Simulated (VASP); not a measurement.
# GW on BN (Qingsongite)

Wanted: how far GW moves the Kohn-Sham levels of BN (Qingsongite). The cell is of the zinc-blende type, one of the forms listed for this formula. The start is a cell from a database of measured crystal structures.

Calculated with VASP 6.6.1; PBE; plane waves and PAW (N_GW, B_GW), in the first sound run; inputs show where later runs differ.

This is a report of a sequence of runs, with most program output left out.

**1. The structure**

Symmetry: F-43m, No. 216, cubic system. Conventional cell: a = 3.615 Å, b = 3.615 Å, c = 3.615 Å, α = 90.00°, β = 90.00°, γ = 90.00°. Nearest to N lie 4 B at 1.57 Å. Nearest to B lie 4 N at 1.57 Å. Farther neighbours and most contacts between anions are not listed.

Structure file:

```xyz
2
Lattice="0.0000 1.8075 1.8075 1.8075 0.0000 1.8075 1.8075 1.8075 0.0000" Properties=species:S:1:pos:R:3 pbc="T T T"
N     2.7113    2.7113    2.7113
B     0.0000    0.0000    0.0000
```

**2. Empty bands, functional PBE**

ALGO = Exact makes the empty bands from the converged ground state in one step. LOPTICS writes the k-derivatives of the orbitals (WAVEDER), which give the long-wavelength limit of the screening.

Contents of INCAR:

```
SYSTEM = BN
PREC = Accurate
ENCUT = 450
ISMEAR = 0
SIGMA = 0.01
LREAL = .FALSE.
GGA = PE
NBANDS = 80
ALGO = Exact
NELM = 1
LWAVE = .TRUE.
LCHARG = .FALSE.
LOPTICS = .TRUE.
NEDOS = 1000
CSHIFT = 0.1
```

Contents of POSCAR:

```
BN
1.0
    0.0000000000      1.8075000000      1.8075000000
    1.8075000000      0.0000000000      1.8075000000
    1.8075000000      1.8075000000      0.0000000000
N B
1 1
Direct
    0.7500000000      0.7500000000      0.7500000000
    0.0000000000      0.0000000000      0.0000000000
```

Contents of KPOINTS:

```
Automatic mesh
0
Gamma
6 6 6
0 0 0
```

Potentials, in the order of the species: N_GW and B_GW (PBE family, release 64).

Command:

```
> mpirun -np 8 vasp_std
```

Wall time 1.6 s (8 MPI ranks of Intel Xeon 6975P-C (Granite Rapids), shared host); peak memory 0.8 GiB.

The gap is read on the k-mesh alone, so it is an upper bound where the band edges lie off the mesh.

A gap read on the k-mesh alone can miss the band edges.

This step gave:

| Item | Value |
| --- | --- |
| gap on the k-mesh | 4.458 eV |
| least direct gap on the k-mesh | 8.818 eV |

WAVECAR now holds 80 bands for 8 electrons. Its independent-particle dielectric tensor has xx, yy, zz = 4.8, 4.8, 4.8 on this mesh, which isn't tested for convergence in mesh or bands and lacks local fields.

**3. evGW0**

This step: evGW0 on PBE; plane waves and PAW (N_GW, B_GW) (VASP 6.6.1).

The lowest NBANDSGW levels in G are updated for four passes while W stays fixed, so the result depends less on the starting levels.

Contents of INCAR:

```
SYSTEM = BN
PREC = Accurate
ENCUT = 450
ISMEAR = 0
SIGMA = 0.01
LREAL = .FALSE.
GGA = PE
NBANDS = 80
ALGO = EVGW0
NELMGW = 4
ENCUTGW = 200
NOMEGA = 64
PRECFOCK = Fast
NBANDSGW = 16
LWAVE = .FALSE.
LCHARG = .FALSE.
```

POSCAR is that of step 2.

KPOINTS is that of step 2.

Command:

```
> mpirun -np 8 vasp_std
```

It took 46 s on 8 MPI ranks; peak memory 1.1 GiB; 6 min of CPU time.

This step gave:

```yaml
quasiparticle_gap_on_the_mesh: 6.292 eV
smallest_direct_quasiparticle_gap_on_the_mesh: 11.35 eV
gap_of_the_starting_orbitals_on_the_mesh: 4.458 eV
```

QP gap by iteration, by row:

| iteration | gap (eV) | direct gap (eV) |
| --- | --- | --- |
| 1 | 6.051 | 11.03 |
| 2 | 6.26 | 11.3 |
| 3 | 6.288 | 11.34 |
| 4 | 6.292 | 11.35 |

GW takes the gap from 4.458 to 6.292 eV. The last pass still moved it by +4 meV. The value holds for 80 bands, ENCUTGW = 200 eV and this mesh, and isn't shown to be converged in them.

**4. evGW**

This step: evGW on PBE; plane waves and PAW (N_GW, B_GW) (VASP 6.6.1).

The levels are updated in both G and W; wider gaps weaken the screening and open the gap further.

Changes to INCAR since step 3:

```diff
@@ -8,3 +8,3 @@
 NBANDS = 80
-ALGO = EVGW0
+ALGO = EVGW
 NELMGW = 4
```

POSCAR is that of step 3.

KPOINTS is that of step 3.

Command:

```
> mpirun -np 8 vasp_std
```

Elapsed: 48 s, on 8 MPI ranks; peak memory 1.1 GiB; 6.2 min of CPU time.

This step gave:

```yaml
quasiparticle_gap_on_the_mesh: 6.658 eV
smallest_direct_quasiparticle_gap_on_the_mesh: 11.78 eV
```

QP gap by iteration, by row:

| iteration | gap (eV) | direct gap (eV) |
| --- | --- | --- |
| 1 | 6.051 | 11.03 |
| 2 | 6.508 | 11.59 |
| 3 | 6.628 | 11.74 |
| 4 | 6.658 | 11.78 |

GW takes the gap from 4.458 to 6.658 eV. That is +366 meV against evGW0 on PBE. The last pass still moved it by +30 meV. The value holds for 80 bands, ENCUTGW = 200 eV and this mesh, and isn't shown to be converged in them.

**5. QPGW0**

This step: QPGW0 on PBE; plane waves and PAW (N_GW, B_GW) (VASP 6.6.1).

Here the orbitals are updated too, by diagonalising a Hermitian self-energy in the bands up to NBANDSGW.

Changes to INCAR since step 4:

```diff
@@ -8,3 +8,3 @@
 NBANDS = 80
-ALGO = EVGW
+ALGO = QPGW0
 NELMGW = 4
@@ -13,3 +13,3 @@
 PRECFOCK = Fast
-NBANDSGW = 16
+NBANDSGW = 24
 LWAVE = .FALSE.
```

POSCAR is that of step 4.

KPOINTS is that of step 4.

Command:

```
> mpirun -np 8 vasp_std
```

Run time: 4.2 min. Hardware: 8 MPI ranks; peak memory 1.5 GiB.

This step gave:

```yaml
quasiparticle_gap_on_the_mesh: 6.596 eV
smallest_direct_quasiparticle_gap_on_the_mesh: 11.69 eV
```

QP gap by iteration, by row:

| iteration | gap (eV) | direct gap (eV) |
| --- | --- | --- |
| 1 | 6.039 | 11.06 |
| 2 | 6.355 | 11.43 |
| 3 | 6.518 | 11.61 |
| 4 | 6.596 | 11.69 |

GW takes the gap from 4.458 to 6.596 eV. That is +303 meV against evGW0 on PBE. The last pass still moved it by +78 meV. The value holds for 80 bands, ENCUTGW = 200 eV and this mesh, and isn't shown to be converged in them.

**6. Orbitals for another starting point**

This step: PBE; plane waves and PAW (N_GW, B_GW) (VASP 6.6.1).

A hybrid converges faster from good orbitals, so a cheap PBE run writes WAVECAR first.

Contents of INCAR:

```
SYSTEM = BN
PREC = Accurate
ENCUT = 450
EDIFF = 1E-05
NELM = 100
ISMEAR = 0
SIGMA = 0.01
LREAL = .FALSE.
ALGO = Normal
GGA = PE
NBANDS = 10
LORBIT = 11
LWAVE = .TRUE.
LCHARG = .FALSE.
KPAR = 8
```

POSCAR is that of step 5.

KPOINTS is that of step 5.

Command:

```
> mpirun -np 8 vasp_std
```

Elapsed: 1.2 s, on 8 MPI ranks; peak memory 0.82 GiB.

Numbers from this step:

```yaml
free_energy_toten: -17.44 eV
fermi_energy: 7.586 eV
pressure: -0.6198 GPa
gap_on_the_k_mesh: 4.457 eV
```

The run ends at a pressure of -0.62 GPa.

**7. Another starting point**

This step: HSE06; plane waves and PAW (N_GW, B_GW) (VASP 6.6.1).

To see how much the result owes to its start, the ground state is made again with HSE06. EDIFF is tight for accurate orbitals, and a narrow smearing avoids fractional occupations.

Contents of INCAR:

```
SYSTEM = BN
PREC = Accurate
ENCUT = 450
EDIFF = 1E-08
NELM = 100
ISMEAR = 0
SIGMA = 0.01
LREAL = .FALSE.
ALGO = Normal
LHFCALC = .TRUE.
AEXX = 0.25
GGA = PE
HFSCREEN = 0.2
LASPH = .TRUE.
NBANDS = 10
PRECFOCK = Fast
LORBIT = 11
LWAVE = .TRUE.
LCHARG = .FALSE.
KPAR = 8
```

POSCAR is that of step 6.

KPOINTS is that of step 6.

The run starts from files that an earlier step left in the folder.

Command:

```
> mpirun -np 8 vasp_std
```

Wall time 8.8 s (8 MPI ranks); peak memory 1.6 GiB.

The PAW data sets were made with PBE, which is usual practice but a small mismatch for other functionals.

Numbers from this step:

| Item | Value |
| --- | --- |
| free energy (TOTEN) | -20.37 eV |
| Fermi energy | 6.711 eV |
| gap on the k-mesh | 5.804 eV |
| least direct gap on the k-mesh | 10.58 eV |

**8. Empty bands, functional HSE06**

The next step needs empty bands that the ground-state run didn't converge, so the Hamiltonian is diagonalised exactly for NBANDS bands, in a single step. LOPTICS writes the k-derivatives of the orbitals (WAVEDER), which give the long-wavelength limit of the screening.

Contents of INCAR:

```
SYSTEM = BN
PREC = Accurate
ENCUT = 450
ISMEAR = 0
SIGMA = 0.01
LREAL = .FALSE.
LHFCALC = .TRUE.
AEXX = 0.25
GGA = PE
HFSCREEN = 0.2
LASPH = .TRUE.
NBANDS = 80
PRECFOCK = Fast
ALGO = Exact
NELM = 1
LWAVE = .TRUE.
LCHARG = .FALSE.
LOPTICS = .TRUE.
NEDOS = 1000
CSHIFT = 0.1
```

POSCAR is that of step 7.

KPOINTS is that of step 7.

The run starts from files that an earlier step left in the folder.

Command:

```
> mpirun -np 8 vasp_std
```

The job ended after 42 s (8 MPI ranks; peak memory 1.7 GiB).

**9. G0W0**

This step: G0W0 on HSE06; plane waves and PAW (N_GW, B_GW) (VASP 6.6.1).

One pass of GW corrects the levels to first order, with G and W from the starting orbitals.

Contents of INCAR:

```
SYSTEM = BN
PREC = Accurate
ENCUT = 450
ISMEAR = 0
SIGMA = 0.01
LREAL = .FALSE.
LHFCALC = .TRUE.
AEXX = 0.25
GGA = PE
HFSCREEN = 0.2
LASPH = .TRUE.
NBANDS = 80
PRECFOCK = Fast
ALGO = EVGW0
NELMGW = 1
ENCUTGW = 200
NOMEGA = 64
NBANDSGW = 16
LWAVE = .FALSE.
LCHARG = .FALSE.
```

POSCAR is that of step 8.

KPOINTS is that of step 8.

The WAVECAR or CHGCAR of an earlier step is read.

Command:

```
> mpirun -np 8 vasp_std
```

It took 15 s on 8 MPI ranks; peak memory 1.8 GiB; 1.9 min of CPU time.

This step gave:

```yaml
quasiparticle_gap_on_the_mesh: 6.554 eV
smallest_direct_quasiparticle_gap_on_the_mesh: 11.62 eV
gap_of_the_starting_orbitals_on_the_mesh: 5.804 eV
```

GW takes the gap from 5.804 to 6.554 eV. That is +503 meV against the one-shot pass on PBE. The value holds for 80 bands, ENCUTGW = 200 eV and this mesh, and isn't shown to be converged in them.

**10. Summary**

This step: GW series: evGW0 on PBE, evGW on PBE, QPGW0 on PBE, G0W0 on HSE06; plane waves and PAW (VASP 6.6.1).

Derived from the runs above.

Cost is wall time times ranks on a shared host, with the step that makes the empty bands. GW runs:

| level | bands | ENCUTGW (eV) | NOMEGA | k mesh | starting gap (eV) | quasiparticle gap (eV) | direct gap (eV) | cost (core minutes) |
| --- | --- | --- | --- | --- | --- | --- | --- | --- |
| evGW0 on PBE | 80 | 200 | 64 | 6x6x6 | 4.458 | 6.292 | 11.35 | 6.35 |
| evGW on PBE | 80 | 200 | 64 | 6x6x6 | 4.458 | 6.658 | 11.78 | 6.61 |
| QPGW0 on PBE | 80 | 200 | 64 | 6x6x6 | 4.458 | 6.596 | 11.69 | 34.09 |
| G0W0 on HSE06 | 80 | 200 | 64 | 6x6x6 | 5.804 | 6.554 | 11.62 | 7.65 |

**11. What came out**

```json
{
  "evGW0 on PBE, 80 bands, ENCUTGW 200 eV, NOMEGA 64, mesh 6×6×6": "4.458 → 6.292 eV",
  "evGW on PBE, 80 bands, ENCUTGW 200 eV, NOMEGA 64, mesh 6×6×6": "4.458 → 6.658 eV",
  "QPGW0 on PBE, 80 bands, ENCUTGW 200 eV, NOMEGA 64, mesh 6×6×6": "4.458 → 6.596 eV",
  "G0W0 on HSE06, 80 bands, ENCUTGW 200 eV, NOMEGA 64, mesh 6×6×6": "5.804 → 6.554 eV"
}
```

In words: evGW0 gives a quasiparticle gap of 6.292 eV on the mesh, 1.83 eV over the PBE gap on the same mesh. Over the final values of the levels run here the gap spans 6.29 to 6.66 eV. In evGW0 the first pass, which is the one-shot result, gives 6.051 eV and pass 4 gives 6.292 eV; the last pass changed the gap by +4 meV, so the loop is converged. In evGW the first pass, which is the one-shot result, gives 6.051 eV and pass 4 gives 6.658 eV; the last pass changed the gap by +30 meV, so more passes would move it further. In QPGW0 the first pass gives 6.039 eV and pass 4 gives 6.596 eV; the last pass changed the gap by +78 meV, so more passes would move it further. One-shot gaps: 6.051 eV from PBE and 6.554 eV from HSE06. The starting gaps span 1.35 eV and the one-shot gaps 0.50 eV. Bands, response cutoff and mesh weren't tested for convergence, and band edges off the mesh aren't seen. Not tabulated here, as repeats of values shown or as unfit to read for their mesh, reference level or band range: eps2 curves (empty bands); eps1 curves and static values (empty bands); gaps (empty bands).

**A fault in the set-up: too few frequencies**

VASP gave no warning about it, but the frequency grid of the run of step 3 is coarse. With NOMEGA = 64 and the range left to VASP, the grid reaches 335 eV, and near 10 eV its points lie 0.78 eV apart. Unless CSHIFT is set, fewer frequencies also mean a wider broadening of the response, and a wide broadening shifts the quasiparticle levels.

The cure is more frequencies, with the end of the grid's dense part (OMEGAMAX) set by hand. CSHIFT is fixed as well, or the broadening would change with every grid. After a fresh ground state and empty bands, the GW step runs with these changes:

```diff
-NOMEGA = 64
+NOMEGA = 384
+MAXMEM = 1400
+OMEGAMAX = 30
+CSHIFT = 0.2
```

MAXMEM only caps each rank's memory. All runs of the test:

| run | NOMEGA | OMEGAMAX (eV) | CSHIFT (eV) | spacing near 10 eV (eV) | gap (eV) | wall time |
| --- | --- | --- | --- | --- | --- | --- |
| first run | 64 | default | default | 0.78 | 6.292 | 46 s |
| the same again | 64 | default | default | 0.78 | 6.292 | 2.4 min |
| test | 192 | 30 | 0.4 | 0.30 | 6.287 | 2.7 min |
| test | 192 | 30 | 0.2 | 0.30 | 6.276 | 2.6 min |
| rerun | 384 | 30 | 0.2 | 0.15 | 6.277 | 3.1 min |

Doubling the grid from 192 to 384 points moves the gap by 1 meV. Halving the broadening from 0.4 to 0.2 eV moves it by 11 meV. So the frequency integration is now good to about 0.02 eV. The first run was on 8 MPI ranks of Intel Xeon 6975P-C (Granite Rapids), shared host. The new runs used another build of VASP 6.6.1, on 8 MPI ranks of AMD EPYC (Zen 4) in a virtual machine, shared host.

Each of these GW runs was repeated in this way:

| run | first gap (eV) | rerun (eV) | change (eV) | direct gap (eV) | NOMEGA | last doubling (eV) | wall time, on various hosts |
| --- | --- | --- | --- | --- | --- | --- | --- |
| evGW0 on PBE (step 3) | 6.292 | 6.277 | -0.016 | 11.348 → 11.333 | 64 → 384 | +0.001 | 46 s (8 ranks) → 3.1 min (8 ranks) |
| evGW on PBE (step 4) | 6.658 | 6.653 | -0.005 | 11.776 → 11.770 | 64 → 384 | 0.000 | 48 s (8 ranks) → 2.1 min (8 ranks) |
| QPGW0 on PBE (step 5) | 6.596 | 6.563 | -0.032 | 11.690 → 11.663 | 64 → 768 | +0.004 | 4.2 min (8 ranks) → 8.6 min (8 ranks) |
| G0W0 on HSE06 (step 9) | 6.554 | 6.547 | -0.007 | 11.623 → 11.618 | 64 → 384 | +0.002 | 15 s (8 ranks) → 49 s (8 ranks) |

The gaps move by -0.032 to -0.005 eV. The reruns' values replace the first ones, but for the doubts below. Any other number above that rests on the quasiparticle levels is still that of the coarse grid. The reruns keep the bands, response cutoff and k mesh of the first, so they say nothing about convergence in those.

- EvGW on PBE (step 4). The last of its 4 passes still moves the gap by 0.03 eV, so it hasn't reached self-consistency.
- QPGW0 on PBE (step 5). Iterated levels are sensitive to grid and broadening: over the finer runs of its series the gap ranges from 6.54 to 6.57 eV and the direct gap from 11.66 to 11.67 eV, so the rerun's is at least that uncertain. The last of its 4 passes still moves the gap by 0.08 eV, so it hasn't reached self-consistency.

[Lines on the potential files, build, host, timing and source positions are cut from VASP's logs without a mark.]

[Logs are printed without paths, hosts, clocks, repeated set-up lines and the standing remarks that a program may print on its own settings, such as how far it seeks lower states.]

[Hosts, paths, dates, database ids (printed as entryN), source tags and the programs' standing remarks are cut or masked in the printed files.]

[Pressures printed for these runs are not shown converged in the cutoff: they can be off by several GPa and have the wrong sign.]
